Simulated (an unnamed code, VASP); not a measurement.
## C: VASP beside the unnamed code

One calculation is typed for both programs; each brings its own data sets. How far apart do they land? The cell is taken from a series of runs on this material, whose earlier steps may have relaxed, scaled, displaced or heated it; both programs get it as it stands.

Program: the unnamed code. Level of theory: plane waves, with VASP 6.6.1 beside it; PBEsol. Results are calculated unless marked as measured.

**1. Starting point**

The cell holds 2 atoms: 2 C. Cell: a = 2.409 Å, b = 2.446 Å, c = 23.800 Å, α = 90.0°, β = 90.0°, γ = 119.5°. Vacuum lies along c.

Coordinates:

```cif
data_structure
_symmetry_space_group_name_H-M 'P 1'
_symmetry_Int_Tables_number 1
_cell_length_a 2.4095
_cell_length_b 2.4464
_cell_length_c 23.8000
_cell_angle_alpha 90.000
_cell_angle_beta 90.000
_cell_angle_gamma 119.501
_cell_volume 122.10
loop_
_atom_site_label
_atom_site_type_symbol
_atom_site_fract_x
_atom_site_fract_y
_atom_site_fract_z
_atom_site_occupancy
C1 C 0.33389 0.66777 0.42017 1
C2 C 0.66611 0.33223 0.42017 1
```

**2. VASP: zone-centre phonons, PBEsol, pair 1**

Second derivatives magnify differences that forces hide, and they need a tight electronic threshold.

Lines of VASP's logs that name or quote its potential files are left out.

Input file INCAR:

```
SYSTEM = C
PREC = Accurate
ENCUT = 600
EDIFF = 1E-08
NELM = 120
ISMEAR = 1
SIGMA = 0.2
LREAL = .FALSE.
ALGO = Normal
GGA = PS
NBANDS = 10
LORBIT = 11
LWAVE = .FALSE.
LCHARG = .FALSE.
ISIF = 2
LDIPOL = .TRUE.
IDIPOL = 3
DIPOL = 0.5 0.5 0.42
LVHAR = .TRUE.
IBRION = 8
LASPH = .TRUE.
GGA_COMPAT = .FALSE.
EFERMI = MIDGAP
NELMDL = -8
KPAR = 2
```

Input file POSCAR:

```
C
1.0
    2.4094759837      0.0000000000      0.0000000000
   -1.2047379918      2.1292524609      0.0000000000
    0.0000000000      0.0000000000     23.8000000000
C
2
Direct
    0.3338866852      0.6677733703      0.4201680672
    0.6661133148      0.3322266297      0.4201680672
```

Input file KPOINTS:

```
Automatic mesh
0
Gamma
24 24 1
0 0 0
```

Potentials, in the order of the species: C (PBE family, release 64).

On the command line:

```sh
> mpirun -np 2 vasp_std
```

Numbers of over 12 decimals in the logs are rounded to 6 here.

Log:

```text
[banner, memory and clock lines left out]
running    2 mpi-ranks, on    1 nodes
 distrk:  each k-point on    1 cores,    2 groups
 distr:  one band on    1 cores,    1 groups

 POSCAR found type information on POSCAR C
 POSCAR found :  1 types and       2 ions
|                                                                             |
|               ----> ADVICE to this user running VASP <----                  |
|                                                                             |
|     You enforced a specific xc type in the INCAR file but a different       |
|     [... a line on the potential file left out ...]
|     I HOPE YOU KNOW WHAT YOU ARE DOING!                                     |
|                                                                             |

 LDA part: xc-table for (Slater+PW92), standard interpolation
 POSCAR, INCAR and KPOINTS ok, starting setup
 FFT: planning ... GRIDC
 FFT: planning ... GRID_SOFT
 FFT: planning ... GRID
 WAVECAR not read
 entering main loop
       N       E                     dE             d eps       ncg     rms          rms(c)
DAV:   1     0.655419033687E+02    0.65542E+02   -0.34555E+03  3172   0.642E+02
DAV:   2    -0.145916746978E+02   -0.80134E+02   -0.65020E+02  4504   0.121E+02
DAV:   3    -0.206188571635E+02   -0.60272E+01   -0.59426E+01  4586   0.477E+01
DAV:   4    -0.206749362322E+02   -0.56079E-01   -0.56048E-01  4958   0.493E+00
DAV:   5    -0.206753934671E+02   -0.45723E-03   -0.45721E-03  4628   0.300E-01
DAV:   6    -0.206754082365E+02   -0.14769E-04   -0.14769E-04  4846   0.294E-02
DAV:   7    -0.206754082480E+02   -0.11501E-07   -0.12276E-07  4852   0.143E-03
DAV:   8    -0.206754082489E+02   -0.97492E-09   -0.18202E-09  4896   0.116E-04    0.666E+00
DAV:   9    -0.196545628694E+02    0.10208E+01   -0.93984E-01  3752   0.577E+00    0.387E+00
DAV:  10    -0.192676308335E+02    0.38693E+00   -0.12543E+00  4284   0.659E+00    0.953E-01
DAV:  11    -0.192626350770E+02    0.49958E-02   -0.25253E-02  4138   0.108E+00    0.122E-01
DAV:  12    -0.192617097625E+02    0.92531E-03   -0.76494E-04  4586   0.167E-01    0.870E-02
DAV:  13    -0.192592216098E+02    0.24882E-02   -0.48295E-03  3966   0.286E-01    0.787E-02
DAV:  14    -0.192595420738E+02   -0.32046E-03   -0.92040E-05  4330   0.573E-02    0.324E-02
[...]
DAV:  18    -0.192611756617E+02   -0.16139E-03   -0.11222E-05  3790   0.130E-02    0.136E-03
DAV:  19    -0.192611998199E+02   -0.24158E-04   -0.69334E-07  3932   0.358E-03    0.104E-03
DAV:  20    -0.192612138907E+02   -0.14071E-04   -0.27299E-07  3660   0.243E-03    0.116E-03
DAV:  21    -0.192612159073E+02   -0.20166E-05   -0.13964E-08  4138   0.711E-04    0.192E-04
DAV:  22    -0.192612181697E+02   -0.22624E-05   -0.27001E-08  3352   0.633E-04    0.198E-04
DAV:  23    -0.192612182985E+02   -0.12883E-06   -0.57959E-10  4122   0.138E-04    0.803E-05
DAV:  24    -0.192612184060E+02   -0.10748E-06   -0.11906E-09  3502   0.137E-04    0.142E-05
DAV:  25    -0.192612184115E+02   -0.54974E-08   -0.17664E-11  4030   0.248E-05
   1 F= -.19261218E+02 E0= -.19261170E+02  d E =-.144728E-03
 Linear response reoptimize wavefunctions to high precision
DAV:   1    -0.192612184150E+02   -0.35708E-08   -0.11678E-11  3268   0.280E-05
DAV:   2    -0.192612184150E+02    0.56843E-11    0.44797E-12  4884   0.169E-06
 Linear response DOF=           3
 Linear response progress:
  Degree of freedom:   1/  3
       N       E                     dE             d eps       ncg     rms          rms(c)
RMM:   1    -0.130807710775E+00   -0.13081E+00   -0.10495E-02 12600   0.226E+00
RMM:   2    -0.119461181784E+00    0.11347E-01   -0.48044E-03 11147   0.479E-01    0.246E-01
RMM:   3    -0.119390637505E+00    0.70544E-04   -0.94020E-04  8630   0.203E-01    0.133E-01
RMM:   4    -0.120435524292E+00   -0.10449E-02   -0.91459E-04  8580   0.201E-01    0.142E-02
RMM:   5    -0.120353109871E+00    0.82414E-04   -0.32219E-05  9405   0.326E-02    0.253E-03
RMM:   6    -0.120356238666E+00   -0.31288E-05   -0.56460E-06  9861   0.529E-03    0.742E-04
RMM:   7    -0.120347735740E+00    0.85029E-05   -0.19702E-06 10771   0.171E-03    0.257E-04
RMM:   8    -0.120349401752E+00   -0.16660E-05   -0.62229E-07 10973   0.608E-04    0.457E-05
RMM:   9    -0.120349071934E+00    0.32982E-06   -0.15529E-07 12170   0.200E-04    0.131E-05
RMM:  10    -0.120349111271E+00   -0.39337E-07   -0.19339E-07 12446   0.812E-05    0.691E-06
RMM:  11    -0.120349056440E+00    0.54831E-07    0.16106E-09 12858   0.566E-05    0.199E-06
RMM:  12    -0.120349047865E+00    0.85741E-08   -0.10076E-08 12611   0.473E-05    0.568E-07
 first order change of Fermi-energy  -0.39325E-04
 force on displaced ion       1 direction 1 : -58.852  -0.008   0.000
 Linear response progress:
  Degree of freedom:   2/  3
       N       E                     dE             d eps       ncg     rms          rms(c)
RMM:   1    -0.126578561574E+00   -0.12658E+00    0.20696E-02  6666   0.223E+00
RMM:   2    -0.118548531931E+00    0.80300E-02   -0.49631E-03  6080   0.489E-01    0.244E-01
RMM:   3    -0.118539942900E+00    0.85890E-05   -0.88961E-04  4639   0.206E-01    0.132E-01
RMM:   4    -0.119581853416E+00   -0.10419E-02   -0.88490E-04  4844   0.199E-01    0.141E-02
RMM:   5    -0.119531449314E+00    0.50404E-04   -0.19538E-05  5743   0.323E-02    0.543E-03
RMM:   6    -0.119499835185E+00    0.31614E-04   -0.74844E-07  5863   0.690E-03    0.790E-04
RMM:   7    -0.119494758259E+00    0.50769E-05   -0.14159E-07  6296   0.164E-03    0.286E-04
RMM:   8    -0.119495018661E+00   -0.26040E-06   -0.44099E-08  6016   0.528E-04    0.514E-05
RMM:   9    -0.119494691947E+00    0.32671E-06   -0.17521E-08  6448   0.190E-04    0.258E-05
RMM:  10    -0.119494865582E+00   -0.17364E-06   -0.60318E-08  6840   0.118E-04    0.146E-05
RMM:  11    -0.119494648392E+00    0.21719E-06    0.95291E-09  7041   0.114E-04    0.151E-05
RMM:  12    -0.119494803257E+00   -0.15486E-06   -0.76672E-08  7124   0.104E-04    0.508E-06
RMM:  13    -0.119494754999E+00    0.48258E-07   -0.15829E-08  7169   0.588E-05    0.224E-06
RMM:  14    -0.119494756852E+00   -0.18528E-08   -0.75556E-08  7176   0.670E-05    0.260E-06
 first order change of Fermi-energy  -0.89226E-01
 force on displaced ion       1 direction 2 :  -0.000 -57.618   0.000
 Linear response progress:
  Degree of freedom:   3/  3
       N       E                     dE             d eps       ncg     rms          rms(c)
RMM:   1    -0.142327132330E+00   -0.14233E+00    0.14409E-02  7200   0.175E+00
RMM:   2    -0.142095378456E+00    0.23175E-03   -0.15250E-03  6086   0.259E-01    0.177E-01
RMM:   3    -0.141879727823E+00    0.21565E-03   -0.10494E-04  5270   0.766E-02    0.102E-01
RMM:   4    -0.142078646593E+00   -0.19892E-03   -0.15029E-04  6497   0.841E-02    0.857E-03
RMM:   5    -0.142132727018E+00   -0.54080E-04   -0.18308E-05  6038   0.221E-02    0.495E-03
RMM:   6    -0.142265843444E+00   -0.13312E-03   -0.72374E-06  6230   0.122E-02    0.261E-03
RMM:   7    -0.142380936689E+00   -0.11509E-03   -0.59659E-06  6668   0.879E-03    0.148E-03
RMM:   8    -0.142416243857E+00   -0.35307E-04   -0.22500E-06  6941   0.502E-03    0.669E-04
RMM:   9    -0.142418259656E+00   -0.20158E-05   -0.15123E-06  6898   0.347E-03    0.276E-04
RMM:  10    -0.142408648728E+00    0.96109E-05   -0.13917E-07  7167   0.125E-03    0.176E-04
RMM:  11    -0.142402224242E+00    0.64245E-05   -0.62673E-08  7123   0.892E-04    0.649E-05
RMM:  12    -0.142400015487E+00    0.22088E-05   -0.54711E-09  7177   0.258E-04    0.335E-05
RMM:  13    -0.142398097407E+00    0.19181E-05   -0.66801E-09  7124   0.247E-04    0.944E-06
RMM:  14    -0.142397929633E+00    0.16777E-06    0.64006E-09  6891   0.106E-04    0.732E-06
RMM:  15    -0.142398032703E+00   -0.10307E-06    0.20979E-08  6889   0.927E-05    0.287E-06
RMM:  16    -0.142398493973E+00   -0.46127E-06    0.74877E-09  6885   0.703E-05    0.195E-06
RMM:  17    -0.142398758465E+00   -0.26449E-06    0.20980E-08  6995   0.526E-05    0.126E-06
RMM:  18    -0.142398934698E+00   -0.17623E-06    0.31700E-08  6567   0.522E-05    0.211E-07
RMM:  19    -0.142398947190E+00   -0.12492E-07    0.19549E-08  6711   0.417E-05    0.139E-07
RMM:  20    -0.142398955377E+00   -0.81874E-08    0.16166E-08  6571   0.416E-05    0.692E-08
 first order change of Fermi-energy   0.11557E+00
 force on displaced ion       1 direction 3 :  -0.000  -0.001 -16.801
 Linear response finished
```

OUTCAR, selected parts (step 2):

```text
ion  position               nearest neighbor table
   1  0.334  0.668  0.420-   2 1.40   2 1.40   2 1.41
   2  0.666  0.332  0.420-   1 1.40   1 1.40   1 1.41

  LATTYP: Found a base centered orthorhombic cell.
 ALAT       =     2.4094759837
 B/A-ratio  =     1.7673987832
 C/A-ratio  =     9.8776664142

 Subroutine GETGRP returns: Found  8 space group operations
 (whereof  4 operations were pure point group operations)

The static configuration has the point symmetry C_2v.
 The point group associated with its full space group is D_2h.

 Found    157 irreducible k-points:

   k-points           NKPTS =    157   k-points in BZ     NKDIM =    157   number of bands    NBANDS=     10

   dimension x,y,z NGX =    20 NGY =   20 NGZ =  192
   dimension x,y,z NGXF=    40 NGYF=   40 NGZF=  384

   ENCUT  =  600.0 eV  44.10 Ry    6.64 a.u.   4.81  4.89 47.53*2*pi/ulx,y,z

   NELECT =       8.0000    total number of electrons

 k-points in reciprocal lattice and weights: Automatic mesh
   0.00000000  0.00000000  0.00000000       0.002
   0.04166667  0.00000000  0.00000000       0.007
   0.08333333 -0.00000000  0.00000000       0.007
   0.12500000  0.00000000  0.00000000       0.007
   0.16666667  0.00000000  0.00000000       0.007
   0.20833333  0.00000000  0.00000000       0.007
   0.25000000  0.00000000  0.00000000       0.007
   0.29166667  0.00000000  0.00000000       0.007
   0.33333333  0.00000000  0.00000000       0.007
[...]
0.08333333  0.45833333  0.00000000       0.003
   0.00000000  0.50000000  0.00000000       0.002

 dipolmoment           0.000000      0.000000      0.000000 electrons x Angstroem

 average (electrostatic) potential at core
       1 -58.3732       2 -58.3732

  Total        2.4691654      0.5453915     -0.0367437      0.0000000      0.0000000      0.0000000
  in kB       32.3991816      7.1563606     -0.4821325      0.0000000      0.0000000      0.0000000
  external PRESSURE =      13.0244699 kB  Pullay stress =       0.0000000 kB

  energy-cutoff  :      600.00
  volume of cell :      122.10
      direct lattice vectors                 reciprocal lattice vectors
     2.409475984  0.000000000  0.000000000     0.415028001  0.234824197  0.000000000
    -1.204737992  2.129252461  0.000000000     0.000000000  0.469648395  0.000000000
     0.000000000  0.000000000 23.800000000     0.000000000  0.000000000  0.042016807

 POSITION                                       TOTAL-FORCE (eV/Angst)
 -----------------------------------------------------------------------------------
      0.00000      1.42186     10.00000         0.000000      0.004428      0.000000
      1.20474      0.70739     10.00000        -0.000000     -0.004428     -0.000000
 -----------------------------------------------------------------------------------
    total drift:                                0.000000      0.000000      0.000005

 Eigenvectors and eigenvalues of the dynamical matrix
 ----------------------------------------------------

   1 f  =   48.939315 THz   307.494787 2PiTHz 1632.439846 cm-1   202.396654 meV
             X         Y         Z           dx          dy          dz
      0.000000  1.421858 10.000000     0.707107    0.000000    0.000000
      1.204738  0.707394 10.000000    -0.707107   -0.000000    0.000000

   2 f  =   48.423257 THz   304.252298 2PiTHz 1615.225996 cm-1   200.262410 meV
             X         Y         Z           dx          dy          dz
      0.000000  1.421858 10.000000     0.000000   -0.707107   -0.000000
      1.204738  0.707394 10.000000    -0.000000    0.707107    0.000000

   3 f  =   26.148690 THz   164.297063 2PiTHz  872.226404 cm-1   108.142243 meV
             X         Y         Z           dx          dy          dz
      0.000000  1.421858 10.000000     0.000000    0.000000   -0.707107
      1.204738  0.707394 10.000000     0.000000    0.000000    0.707107

   4 f  =    0.000001 THz     0.000004 2PiTHz    0.000019 cm-1     0.000002 meV
             X         Y         Z           dx          dy          dz
      0.000000  1.421858 10.000000     0.599219    0.375415   -0.000000
      1.204738  0.707394 10.000000     0.599219    0.375415    0.000000

   5 f  =    0.000001 THz     0.000003 2PiTHz    0.000018 cm-1     0.000002 meV
             X         Y         Z           dx          dy          dz
      0.000000  1.421858 10.000000    -0.375415    0.599219   -0.000000
      1.204738  0.707394 10.000000    -0.375415    0.599219    0.000000

   6 f/i=    0.000000 THz     0.000001 2PiTHz    0.000005 cm-1     0.000001 meV
             X         Y         Z           dx          dy          dz
      0.000000  1.421858 10.000000     0.000000    0.000000    0.707107
      1.204738  0.707394 10.000000     0.000000    0.000000    0.707107

 ELASTIC MODULI CONTR FROM IONIC RELAXATION (kBar)
 Direction    XX          YY          ZZ          XY          YZ          ZX
 --------------------------------------------------------------------------------
 XX         -52.0487     39.3578     -0.0034     -0.0000      0.0000      0.0000
 YY          39.3578    -29.7612      0.0026     -0.0000      0.0000      0.0000
 ZZ          -0.0034      0.0026     -0.0000      0.0000      0.0000      0.0000
 XY          -0.0000     -0.0000      0.0000    -51.0437      0.0000      0.0000
 YZ           0.0000      0.0000      0.0000      0.0000     -0.0000     -0.0000
 ZX           0.0000      0.0000      0.0000     -0.0000     -0.0000     -0.0000
 --------------------------------------------------------------------------------

 vacuum level on the upper side and lower side of the slab         1.284         1.284
```

The gap is read on the k-mesh alone, so it is an upper bound where the band edges lie off the mesh. Energies printed during the response cycles are not total energies of the cell. The gap is under twice the smearing width, so the edge states are partly filled and the run can't tell a small gap from a semimetal. The PAW data sets were made with PBE, which is usual practice but a small mismatch for other functionals. Methfessel-Paxton smearing is not meant for a cell with a gap.

**A check: the dipole correction in a response run**

The input of VASP's phonon run in step 2 combines linear response (IBRION = 8) with the dipole correction (LDIPOL). VASP doesn't warn of that, but in this version the combination can spoil the modes that move atoms along the normal.

The rerun leaves the dipole correction out. Changes to INCAR:

```diff
-LDIPOL = .TRUE.
-IDIPOL = 3
-DIPOL = 0.5 0.5 0.42
-LVHAR = .TRUE.
-KPAR = 2
+KPAR = 4
```

KPAR shares the k points among the ranks. The runs side by side:

| run | LDIPOL |
| --- | --- |
| first run | on |
| rerun | off |
| finite displacements | on |

The modes in cm⁻¹, with imaginary ones negative and each column sorted, so that a row need not be the same vibration throughout:

| no. | first run | rerun | finite displacements |
| --- | --- | --- | --- |
| 1 | 0.0 | 0.0 | 0.0 |
| 2 | 0.0 | 0.0 | 0.0 |
| 3 | 0.0 | 0.0 | 0.0 |
| 4 | 872.2 | 872.2 | 872.3 |
| 5 | 1615.2 | 1615.2 | 1616.0 |
| 6 | 1632.4 | 1632.4 | 1636.3 |

Finite displacements (IBRION = 6) are an independent check, and do work with the dipole correction. Row by row, the rerun and that check differ by at most 3.9 cm⁻¹. The first run was on 2 MPI ranks of AMD EPYC 9R45 (Zen 5), shared host. The new runs used another build of VASP 6.6.1, on 4 MPI ranks of AMD EPYC (Zen 3) in a virtual machine, shared host.

Row by row, the first run and the rerun differ by at most 0.1 cm⁻¹. The other numbers above are still those of the first settings.

(Part 1 of 2 ends here.)

[Lines on the potential files, build, host, timing and source positions are cut from VASP's logs without a mark.]

[Logs are printed without paths, hosts, clocks, repeated set-up lines and the standing remarks that a program may print on its own settings, such as how far it seeks lower states.]

[Hosts, paths, dates, database ids (printed as entryN), source tags and the programs' standing remarks are cut or masked in the printed files.]

[VASP runs that did not converge can be left out without a line of their own.]
